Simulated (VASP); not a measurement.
# A VASP study of SmTa (PBE + D4): structure first, properties next

Aim: relax SmTa, then compute properties on the relaxed cell. The steps: relaxing cell and atoms (PBE + D4), second relaxation, single point with fields (PBE + D4), bands along the symmetry lines (PBE + D4), density of states (PBE + D4) and band structure (PBE + D4 + SOC). The cell is invented: it takes the structure of a Materials Project entry for YZr (space group 187 there), with all of its atoms replaced by other elements, volume scaled by an estimate. It may not be a known or stable phase.

Method: PBE with D4, spin-polarised from a ferromagnetic start (one magnetic atom a cell); plane waves and PAW (Ta_pv, Sm), in the first sound run; inputs show where later runs differ, in VASP 6.6.1.

### Step 1. Starting point

Before any relaxation, the start is as follows. Symmetry: P-6m2, No. 187, hexagonal system. Conventional cell: a = 3.361 Å, b = 3.361 Å, c = 5.305 Å, α = 90.00°, β = 90.00°, γ = 120.00°. Nearest to Ta lie 6 Sm at 3.29 Å and 6 Ta at 3.36 Å. Nearest to Sm lie 6 Ta at 3.29 Å and 6 Sm at 3.36 Å. It derives from YZr. it takes the structure of a Materials Project entry for YZr (space group 187 there), with all of its atoms replaced by other elements, volume scaled by an estimate. Farther neighbours are not listed.

### Step 2. Relaxing cell and atoms (PBE + D4)

Properties are meant for the cell that this level of theory prefers, so cell and atoms are relaxed first (ISIF = 3) until forces and stress are small; EDIFFG sets the threshold. PBE, the usual starting point, adds the gradient of the density. A dispersion term adds the long-range attraction that semilocal functionals lack. D4 lets the coefficients depend on atomic charges too.

INCAR reads:

```
SYSTEM = SmTa
PREC = Accurate
ENCUT = 450
EDIFF = 1E-06
NELM = 100
ISMEAR = 1
SIGMA = 0.2
LREAL = .FALSE.
ALGO = Normal
GGA = PE
IVDW = 13
ISPIN = 2
MAGMOM = 0 5
LMAXMIX = 6
LORBIT = 11
LWAVE = .FALSE.
LCHARG = .FALSE.
IBRION = 2
NSW = 60
ISIF = 3
EDIFFG = -0.01
```

POSCAR reads:

```
SmTa
1.0
    3.3614540000      0.0000000000      0.0000000000
   -1.6807270000      2.9111050000      0.0000000000
    0.0000000000      0.0000000000      5.3045440000
Ta Sm
1 1
Direct
    0.3333333300      0.6666666700      0.0000000000
    0.6666666700      0.3333333300      0.5000000000
```

KPOINTS reads:

```
Automatic mesh
0
Gamma
7 7 4
0 0 0
```

The projector-augmented-wave data sets are Ta_pv and Sm (PBE family, release 64).

Command:

```
$ mpirun -np 1 vasp_std
```

Log:

```text
[banner, memory and clock lines left out]
running    1 mpi-ranks, on    1 nodes
 distrk:  each k-point on    1 cores,    1 groups
 distr:  one band on    1 cores,    1 groups

 POSCAR found type information on POSCAR TaSm
 POSCAR found :  2 types and       2 ions
 LDA part: xc-table for (Slater+PW92), standard interpolation
 POSCAR, INCAR and KPOINTS ok, starting setup
 FFT: planning ... GRIDC
 FFT: planning ... GRID_SOFT
 FFT: planning ... GRID
 WAVECAR not read
 entering main loop
       N       E                     dE             d eps       ncg     rms          rms(c)
DAV:   1     0.158326069178E+03    0.15833E+03   -0.10840E+04  2492   0.469E+03
DAV:   2     0.471430537156E+01   -0.15361E+03   -0.14521E+03  2496   0.426E+02
DAV:   3    -0.172931211370E+02   -0.22007E+02   -0.21006E+02  3276   0.130E+02
DAV:   4    -0.195800369690E+02   -0.22869E+01   -0.22080E+01  3760   0.334E+01
DAV:   5    -0.197938893102E+02   -0.21385E+00   -0.20827E+00  3392   0.947E+00    0.405E+01
DAV:   6    -0.345858922706E+02   -0.14792E+02   -0.72688E+01  3528   0.829E+01    0.955E+01
DAV:   7    -0.220221011794E+02    0.12564E+02   -0.10743E+02  3140   0.888E+01    0.303E+02
DAV:   8    -0.237068617862E+02   -0.16848E+01   -0.66707E+00  3592   0.205E+01    0.990E+01
DAV:   9    -0.198201846431E+02    0.38867E+01   -0.52760E+00  3232   0.661E+01    0.247E+01
DAV:  10    -0.202720111103E+02   -0.45183E+00   -0.34968E+00  3764   0.358E+01    0.223E+01
DAV:  11    -0.196436203374E+02    0.62839E+00   -0.16311E+00  3204   0.227E+01    0.664E+00
DAV:  12    -0.196676732466E+02   -0.24053E-01   -0.19144E-01  3512   0.432E+00    0.356E+00
DAV:  13    -0.196718648459E+02   -0.41916E-02   -0.33420E-02  3608   0.462E+00    0.307E+00
DAV:  14    -0.196738394819E+02   -0.19746E-02   -0.33257E-02  3540   0.444E+00    0.181E+00
DAV:  15    -0.196738117638E+02    0.27718E-04   -0.71081E-03  3452   0.242E+00    0.131E+00
DAV:  16    -0.196710171054E+02    0.27947E-02   -0.11092E-02  3060   0.313E+00    0.894E-01
DAV:  17    -0.196720254507E+02   -0.10083E-02   -0.18342E-03  3512   0.122E+00    0.658E-01
DAV:  18    -0.196713141335E+02    0.71132E-03   -0.17184E-03  2988   0.140E+00    0.556E-01
DAV:  19    -0.196717690092E+02   -0.45488E-03   -0.57164E-04  3640   0.681E-01    0.628E-01
DAV:  20    -0.196718308420E+02   -0.61833E-04   -0.13432E-04  3696   0.418E-01    0.583E-01
DAV:  21    -0.196718182562E+02    0.12586E-04   -0.45386E-05  3688   0.121E-01    0.600E-01
DAV:  22    -0.196718083276E+02    0.99285E-05   -0.14938E-05  3536   0.849E-02    0.620E-01
DAV:  23    -0.196718043400E+02    0.39876E-05   -0.44014E-06  2616   0.417E-02    0.647E-01
DAV:  24    -0.196718029862E+02    0.13539E-05   -0.19071E-06  2112   0.308E-02    0.675E-01
DAV:  25    -0.196718031627E+02   -0.17655E-06   -0.75762E-07  1864   0.148E-02
   1 F= -.20217955E+02 E0= -.20219458E+02  d E =-.202180E+02  mag=     5.4642
 curvature:   0.00 expect dE= 0.000E+00 dE for cont linesearch  0.000E+00
 trial: gam= 0.00000 g(F)=  0.683E-44 g(S)=  0.719E+00 ort = 0.000E+00 (trialstep = 0.100E+01)
 search vector abs. value=  0.719E+00
 bond charge predicted
       N       E                     dE             d eps       ncg     rms          rms(c)
DAV:   1    -0.778798210854E+02   -0.58208E+02   -0.41812E+02  3432   0.465E+02    0.242E+02
DAV:   2    -0.226998167672E+03   -0.14912E+03   -0.23886E+03  2096   0.410E+02    0.208E+03
DAV:   3    -0.317363631380E+03   -0.90365E+02   -0.13231E+02  2508   0.184E+02    0.234E+03
DAV:   4    -0.315218288452E+03    0.21453E+01   -0.35849E+01  3288   0.480E+01    0.399E+03
DAV:   5    -0.142774404502E+03    0.17244E+03   -0.17179E+02  3572   0.244E+02    0.147E+03
DAV:   6    -0.343098863574E+02    0.10846E+03   -0.85652E+01  3676   0.107E+02    0.174E+02
DAV:   7    -0.543874655102E+02   -0.20078E+02   -0.67518E+02  3416   0.337E+02    0.261E+02
DAV:   8    -0.255339601792E+02    0.28854E+02   -0.40283E+01  3188   0.955E+01    0.122E+02
DAV:   9    -0.165097306721E+02    0.90242E+01   -0.45699E+01  3384   0.867E+01    0.192E+02
DAV:  10    -0.173909924390E+02   -0.88126E+00   -0.82207E+00  3760   0.134E+01    0.420E+01
DAV:  11    -0.177300895535E+02   -0.33910E+00   -0.90368E-01  3720   0.143E+01    0.419E+01
DAV:  12    -0.189174012993E+02   -0.11873E+01   -0.36289E-01  3528   0.168E+01    0.437E+01
DAV:  13    -0.205036564087E+02   -0.15863E+01   -0.72312E+00  3240   0.896E+01    0.518E+01
DAV:  14    -0.197389771581E+02    0.76468E+00   -0.19412E+00  3620   0.254E+01    0.571E+01
DAV:  15    -0.195987982556E+02    0.14018E+00   -0.45276E-01  3424   0.172E+01    0.506E+01
DAV:  16    -0.196999355742E+02   -0.10114E+00   -0.39110E-01  3768   0.160E+01    0.515E+01
DAV:  17    -0.197736981708E+02   -0.73763E-01   -0.12235E-01  3444   0.687E+00    0.491E+01
DAV:  18    -0.197581281100E+02    0.15570E-01   -0.22166E-01  3680   0.855E+00    0.519E+01
DAV:  19    -0.197537395465E+02    0.43886E-02   -0.78609E-02  3640   0.827E+00    0.541E+01
DAV:  20    -0.197631057039E+02   -0.93662E-02   -0.18913E-02  3688   0.352E+00    0.520E+01
DAV:  21    -0.197827016816E+02   -0.19596E-01   -0.32675E-02  3240   0.401E+00    0.481E+01
DAV:  22    -0.197840493967E+02   -0.13477E-02   -0.12053E-02  3576   0.282E+00    0.471E+01
DAV:  23    -0.197765353026E+02    0.75141E-02   -0.76857E-03  3108   0.273E+00    0.483E+01
DAV:  24    -0.197798620837E+02   -0.33268E-02   -0.22041E-03  3396   0.121E+00    0.481E+01
DAV:  25    -0.197822132218E+02   -0.23511E-02   -0.11025E-03  3236   0.761E-01    0.487E+01
DAV:  26    -0.197816358527E+02    0.57737E-03   -0.32337E-04  3616   0.487E-01    0.494E+01
DAV:  27    -0.197815795582E+02    0.56295E-04   -0.54557E-05  3532   0.733E-02    0.496E+01
DAV:  28    -0.197810460400E+02    0.53352E-03   -0.56593E-05  3460   0.164E-01    0.490E+01
DAV:  29    -0.197812548227E+02   -0.20878E-03   -0.73141E-05  3104   0.290E-01    0.499E+01
DAV:  30    -0.197817102670E+02   -0.45544E-03   -0.29132E-05  3120   0.146E-01    0.509E+01
[...]
DAV:  46    -0.197753289507E+02    0.39841E-03   -0.48826E-04  3220   0.350E-01    0.578E+01
DAV:  47    -0.197786473426E+02   -0.33184E-02   -0.12949E-02  3000   0.173E+00    0.516E+01
DAV:  48    -0.197778439937E+02    0.80335E-03   -0.19885E-03  3188   0.113E+00    0.367E+01
DAV:  49    -0.197790661986E+02   -0.12222E-02   -0.13449E-03  3284   0.973E-01    0.186E+01
DAV:  50    -0.197805252879E+02   -0.14591E-02   -0.16504E-03  3096   0.812E-01    0.633E+00
DAV:  51    -0.197801746258E+02    0.35066E-03   -0.12384E-03  3636   0.644E-01    0.119E+00
DAV:  52    -0.197785226732E+02    0.16520E-02   -0.29966E-03  3244   0.185E+00    0.143E-01
DAV:  53    -0.197786089479E+02   -0.86275E-04   -0.52665E-04  3388   0.198E-01    0.133E-01
DAV:  54    -0.197786178030E+02   -0.88550E-05   -0.45301E-05  3528   0.775E-02    0.599E-02
DAV:  55    -0.197786206278E+02   -0.28248E-05   -0.43023E-06  2740   0.282E-02    0.372E-02
DAV:  56    -0.197786220701E+02   -0.14424E-05   -0.12835E-06  2072   0.227E-02    0.284E-02
DAV:  57    -0.197786224551E+02   -0.38499E-06   -0.50747E-07  1572   0.151E-02
   2 F= -.20461333E+02 E0= -.20461030E+02  d E =-.243378E+00  mag=    -5.5164
[...]
3 F= -.20506787E+02 E0= -.20506982E+02  d E =-.288832E+00  mag=    -5.5302
[...]
4 F= -.20506716E+02 E0= -.20506935E+02  d E =-.288761E+00  mag=    -5.5272
[...]
5 F= -.20542585E+02 E0= -.20541013E+02  d E =-.358693E-01  mag=    -5.5415
[...]
6 F= -.20548860E+02 E0= -.20545842E+02  d E =-.421442E-01  mag=    -5.5906
 curvature:  -0.86 expect dE=-0.105E-03 dE for cont linesearch -0.277E-04
 ZBRENT: interpolating
 opt :   1.5894  next Energy=   -20.548886 (dE=-0.422E-01)
 bond charge predicted
       N       E                     dE             d eps       ncg     rms          rms(c)
DAV:   1    -0.199147950382E+02   -0.60283E-03   -0.14629E-02  2664   0.554E+00    0.436E-01
DAV:   2    -0.199313313441E+02   -0.16536E-01   -0.19747E-02  3332   0.466E+00    0.337E+00
DAV:   3    -0.199138896854E+02    0.17442E-01   -0.17875E-02  2940   0.416E+00    0.404E-01
DAV:   4    -0.199142473364E+02   -0.35765E-03   -0.10633E-03  3404   0.659E-01    0.185E-01
DAV:   5    -0.199141169160E+02    0.13042E-03   -0.24605E-04  3400   0.463E-01    0.792E-02
DAV:   6    -0.199141030350E+02    0.13881E-04   -0.74412E-05  3600   0.234E-01    0.578E-02
DAV:   7    -0.199141019720E+02    0.10630E-05   -0.28666E-05  3140   0.182E-01    0.419E-02
DAV:   8    -0.199141006736E+02    0.12984E-05   -0.11175E-05  3348   0.106E-01    0.244E-02
DAV:   9    -0.199141009343E+02   -0.26066E-06   -0.20401E-06  1952   0.474E-02
   7 F= -.20548887E+02 E0= -.20545949E+02  d E =-.421705E-01  mag=    -5.5864
 curvature:  -0.81 expect dE=-0.939E-05 dE for cont linesearch -0.195E-07
 trial: gam= 0.00220 g(F)=  0.787E-43 g(S)=  0.116E-04 ort = 0.376E-04 (trialstep = 0.107E+01)
 search vector abs. value=  0.121E-04
 reached required accuracy - stopping structural energy minimisation
```

Run time: 13 min. Hardware: 1 MPI rank of AMD EPYC 7R43, shared host; peak memory 0.22 GiB.

The logs omit lines about the potential files and the build; timing stands in the text.

OUTCAR, selected parts (step 2):

```text
ion  position               nearest neighbor table
   1  0.333  0.667  0.000-   2 3.29   2 3.29   2 3.29   2 3.29   2 3.29   2 3.29
   2  0.667  0.333  0.500-   1 3.29   1 3.29   1 3.29   1 3.29   1 3.29   1 3.29

  LATTYP: Found a hexagonal cell.
 ALAT       =     3.3614540000
 C/A-ratio  =     1.5780504508

 Subroutine GETGRP returns: Found 12 space group operations
 (whereof 12 operations were pure point group operations)

The static configuration has the point symmetry D_3h.

 Found     24 irreducible k-points:

   k-points           NKPTS =     24   k-points in BZ     NKDIM =     24   number of bands    NBANDS=     20

   dimension x,y,z NGX =    24 NGY =   24 NGZ =   40
   dimension x,y,z NGXF=    48 NGYF=   48 NGZF=   80

   ENCUT  =  450.0 eV  33.07 Ry    5.75 a.u.   5.81  5.81  9.18*2*pi/ulx,y,z

   NELECT =      27.0000    total number of electrons

 k-points in reciprocal lattice and weights: Automatic mesh
   0.00000000  0.00000000  0.00000000       0.005
   0.14285714  0.00000000  0.00000000       0.031
   0.28571429 -0.00000000  0.00000000       0.031
   0.42857143  0.00000000  0.00000000       0.031
   0.14285714  0.14285714  0.00000000       0.031
   0.28571429  0.14285714  0.00000000       0.061
   0.42857143  0.14285714  0.00000000       0.031
   0.28571429  0.28571429  0.00000000       0.031
   0.00000000  0.00000000  0.25000000       0.010
[...]
0.42857143  0.14285714  0.50000000       0.031
   0.28571429  0.28571429  0.50000000       0.031

 average (electrostatic) potential at core
       1 -37.9639       2 -39.4140

 E-fermi :   4.7825

 spin component 1
 k-point     1 :       0.0000    0.0000    0.0000
  band No.  band energies     occupation
    ...
      5     -12.8783      1.00000
      6     -11.2434      1.00000
      7     -11.2434      1.00000
      8      -1.5553      1.00000
      9       2.5975      1.00000
     10       5.4726     -0.00001
     11       5.4726     -0.00001
     12       5.9675     -0.00000
     13       6.8813     -0.00000
     14       7.4196     -0.00000
    ...

 k-point     2 :       0.1429    0.0000    0.0000
  band No.  band energies     occupation
    ...
      5     -12.7761      1.00000
      6     -11.9213      1.00000
      7     -11.3855      1.00000
      8      -0.8736      1.00000
      9       3.1998      1.00000
     10       4.8343      0.28875
     11       5.5983     -0.00000
     12       6.0531     -0.00000
     13       6.4180     -0.00000
     14       7.1816     -0.00000
    ...

 k-point     3 :       0.2857   -0.0000    0.0000
  band No.  band energies     occupation
    ...
      7     -11.6888      1.00000
      8       0.6995      1.00000
      9       3.3690      1.00000
     10       3.9243      1.00000
     11       4.6039      1.01020
     12       6.1914     -0.00000
     13       6.4592     -0.00000
     14       6.6698     -0.00000
     15       7.6056     -0.00000
     16       8.0600     -0.00000
    ...

 k-point     4 :       0.4286    0.0000    0.0000
  band No.  band energies     occupation
    ...
      6     -12.3268      1.00000
      7     -11.9179      1.00000
      8       1.5789      1.00000
      9       2.8749      1.00000
     10       3.2163      1.00000
     11       5.1179     -0.01957
     12       5.9195     -0.00000
     13       6.2970     -0.00000
     14       6.5862     -0.00000
     15       7.9635     -0.00000
    ...

 k-point     5 :       0.1429    0.1429    0.0000
  band No.  band energies     occupation
    ...
      7     -11.7218      1.00000
      8       0.3176      1.00000
      9       3.9147      1.00000
     10       4.0715      1.00000
     11       4.4486      1.01989
     12       6.1228     -0.00000
     13       6.5621     -0.00000
     14       7.1980     -0.00000
     15       7.2610     -0.00000
     16       7.4139     -0.00000
    ...

 k-point     6 :       0.2857    0.1429    0.0000
  band No.  band energies     occupation
    ...
      7     -12.1861      1.00000
      8       1.9001      1.00000
      9       3.2996      1.00000
     10       3.5221      1.00000
     11       4.5753      1.02849
     12       5.5252     -0.00000
     13       6.5207     -0.00000
     14       6.7320     -0.00000
     15       8.0380     -0.00000
     16       8.1988     -0.00000
    ...

  DFT-D4 for vdW energy calculation

  Edisp (eV):   -0.63479

  Total      -0.01358    -0.01358    -0.01062     0.00000     0.00000     0.00000
  in kB      -0.48988    -0.48988    -0.38313     0.00000     0.00000     0.00000
  external pressure =       -0.45 kB  Pullay stress =        0.00 kB

  energy-cutoff  :      450.00
  volume of cell :       44.42
      direct lattice vectors                 reciprocal lattice vectors
     3.074055169  0.000000000 -0.000000000     0.325303205  0.187813870  0.000000000
    -1.537027585  2.662210201  0.000000000     0.000000000  0.375627740  0.000000000
    -0.000000000  0.000000000  5.427754961     0.000000000  0.000000000  0.184238236

 POSITION                                       TOTAL-FORCE (eV/Angst)
 -----------------------------------------------------------------------------------
     -0.00000      1.77481      0.00000        -0.000000     -0.000000     -0.000000
      1.53703      0.88740      2.71388         0.000000      0.000000      0.000000
 -----------------------------------------------------------------------------------
    total drift:                               -0.000022      0.000012      0.000000

  FREE ENERGIE OF THE ION-ELECTRON SYSTEM (eV)
  ---------------------------------------------------
  free  energy   TOTEN  =       -20.5488865389 eV

  energy  without entropy=      -20.5400730583  energy(sigma->0) =      -20.54594871

 reached required accuracy - stopping structural energy minimisation

 total charge
# of ion       s       p       d       f       tot
--------------------------------------------------
    1        0.382   6.102   2.237   0.000   8.722
    2        2.083   5.591   0.754   5.444  13.873
--------------------------------------------------
tot          2.466  11.693   2.991   5.444  22.595

 magnetization (x)
# of ion       s       p       d       f       tot
--------------------------------------------------
    1        0.012   0.007   0.270   0.000   0.290
    2       -0.006   0.075  -0.231  -5.364  -5.527
--------------------------------------------------
tot          0.006   0.082   0.039  -5.364  -5.237

[... 6 further parts left out ...]
```

The cell holds one magnetic atom, so no antiferromagnetic order fits into it. The k-mesh is coarse for a metal. Without U or exact exchange the f electrons of Sm come out too delocalised, which can shrink the cell and pin f bands at the Fermi level. LASPH is off, so gradient terms of the non-spherical density inside the spheres are left out; for open d or f shells this can shift gaps and moments. After so large a change of volume the plane waves of the start cell no longer fit, so the final stress carries a basis-set error. Dispersion corrections of this kind ignore metallic screening and tend to overbind metals. The run keeps the 12 symmetry operations of its start, so it cannot find a distortion of lower symmetry.

The steps of the relaxation:

```
step  energy less that of the first step (eV)  largest force (eV/Å)  pressure (GPa)  volume (Å³)
   1                                   0.0000                0.0000           -9.19        51.91
   2                                  -0.2434                0.0000            6.93        41.47
   3                                  -0.2888                0.0000            1.34        44.05
   4                                  -0.2888                0.0000            0.77        44.20
   5                                  -0.3246                0.0000           -0.24        44.35
   6                                  -0.3309                0.0000           -0.13        44.42
   7                                  -0.3309                0.0000           -0.05        44.42
```

```
conventional cell, symmetrised  before  after   change
                         a (Å)   3.361  3.074   -8.5 %
                         b (Å)   3.361  3.074   -8.5 %
                         c (Å)   5.305  5.428   +2.3 %
              volume (Å³/atom)   25.95  22.21  -14.4 %
```

Final coordinates:

```
Ta Sm
1.0
     3.07406    0.00000    0.00000
    -1.53703    2.66221    0.00000
     0.00000    0.00000    5.42775
Ta Sm
1 1
Direct
  0.33333 0.66667 0.00000
  0.66667 0.33333 0.50000
```

This step gave:

| Property | Result |
| --- | --- |
| electrons | 27 |
| bands | 20 |
| irreducible k-points | 24 |
| symmetry operations | 12 |
| free energy (TOTEN) | -20.55 eV |
| energy at zero smearing | -20.55 eV |
| Fermi energy | 4.782 eV |
| pressure | -0.04543 GPa |
| moment of the cell, from the last line of the log | -5.586 μB |
| metallic | yes |
| SCF cycles over all ionic steps | 165 |

Spin moment in the PAW sphere by atom:

```
atom  spin moment in the PAW sphere (μB)
 Ta1                                0.29
 Sm2                               -5.53
```

It ends with forces that vanish by symmetry and a pressure of -0.05 GPa.

### A fault in the set-up: LASPH was left off

The input of the cell relaxation in step 2 doesn't set LASPH, which is off by default. Inside the PAW spheres, exchange and correlation then miss part of what the density's non-spherical shape contributes. That usually matters most for d and f shells, such as those of Ta and Sm, and VASP doesn't warn of it.

The rerun turns LASPH on. Its thresholds are tighter too, and the first input is also run with tightened thresholds, to tell their effect from the setting's. Changes to INCAR:

```diff
-EDIFF = 1E-06
+EDIFF = 1E-08
-NELM = 100
+NELM = 300
-NSW = 60
+NSW = 200
-EDIFFG = -0.01
+EDIFFG = -0.0035
+KPAR = 2
+LASPH = .TRUE.
```

KPAR shares the k points among the ranks. Started by `mpirun -np 2 vasp_std`, it ends with:

```text
DAV:  18    -0.199549150305E+02    0.37089E-06   -0.17981E-07  3108   0.144E-02    0.201E-03
DAV:  19    -0.199549148243E+02    0.20627E-06   -0.36494E-08  2376   0.400E-03    0.202E-03
DAV:  20    -0.199549148225E+02    0.17963E-08   -0.97017E-09  1940   0.223E-03
   8 F= -.20589150E+02 E0= -.20586296E+02  d E =-.164649E-03  mag=    -5.5325
 curvature:  -0.32 expect dE=-0.170E-06 dE for cont linesearch -0.389E-07
 trial: gam=-0.01923 g(F)=  0.197E-43 g(S)=  0.537E-06 ort = 0.878E-05 (trialstep = 0.944E+00)
 search vector abs. value=  0.431E-06
 reached required accuracy - stopping structural energy minimisation
```

The runs of the test:

| run | LASPH | lattice constant a (Å) | lattice constant c (Å) | moment of the cell (μB) | largest atomic moment (μB) | wall time |
| --- | --- | --- | --- | --- | --- | --- |
| first run | off | 3.074 | 5.428 | 5.586 | 5.527 | 13 min |
| tighter thresholds | off | 3.073 | 5.426 | 5.587 | 5.527 | 8.6 min |
| rerun | on | 3.083 | 5.404 | 5.532 | 5.506 | 8.9 min |

The first run was on 1 MPI rank of AMD EPYC 7R43 (Zen 3), shared host. The new runs used another build of VASP 6.6.1, on 2 MPI ranks of AMD EPYC (Zen 4) in a virtual machine, shared host.

The lattice constant c goes from 5.428 to 5.404 Å (-0.4 %). An open f shell has many self-consistent states close together, and a small change of settings can tip a run from one into another. So part of these changes can be a change of state, and no run here is shown to hold the lowest.

(Part 1 of 5 ends here.)

[Lines on the potential files, build, host, timing and source positions are cut from VASP's logs without a mark.]

[Logs are printed without paths, hosts, clocks, repeated set-up lines and the standing remarks that a program may print on its own settings, such as how far it seeks lower states.]

[Hosts, paths, dates, database ids (printed as entryN), source tags and the programs' standing remarks are cut or masked in the printed files.]

[In band tables of VASP the shares of atoms and orbitals are scaled to a sum of 1 inside the atoms' spheres.]
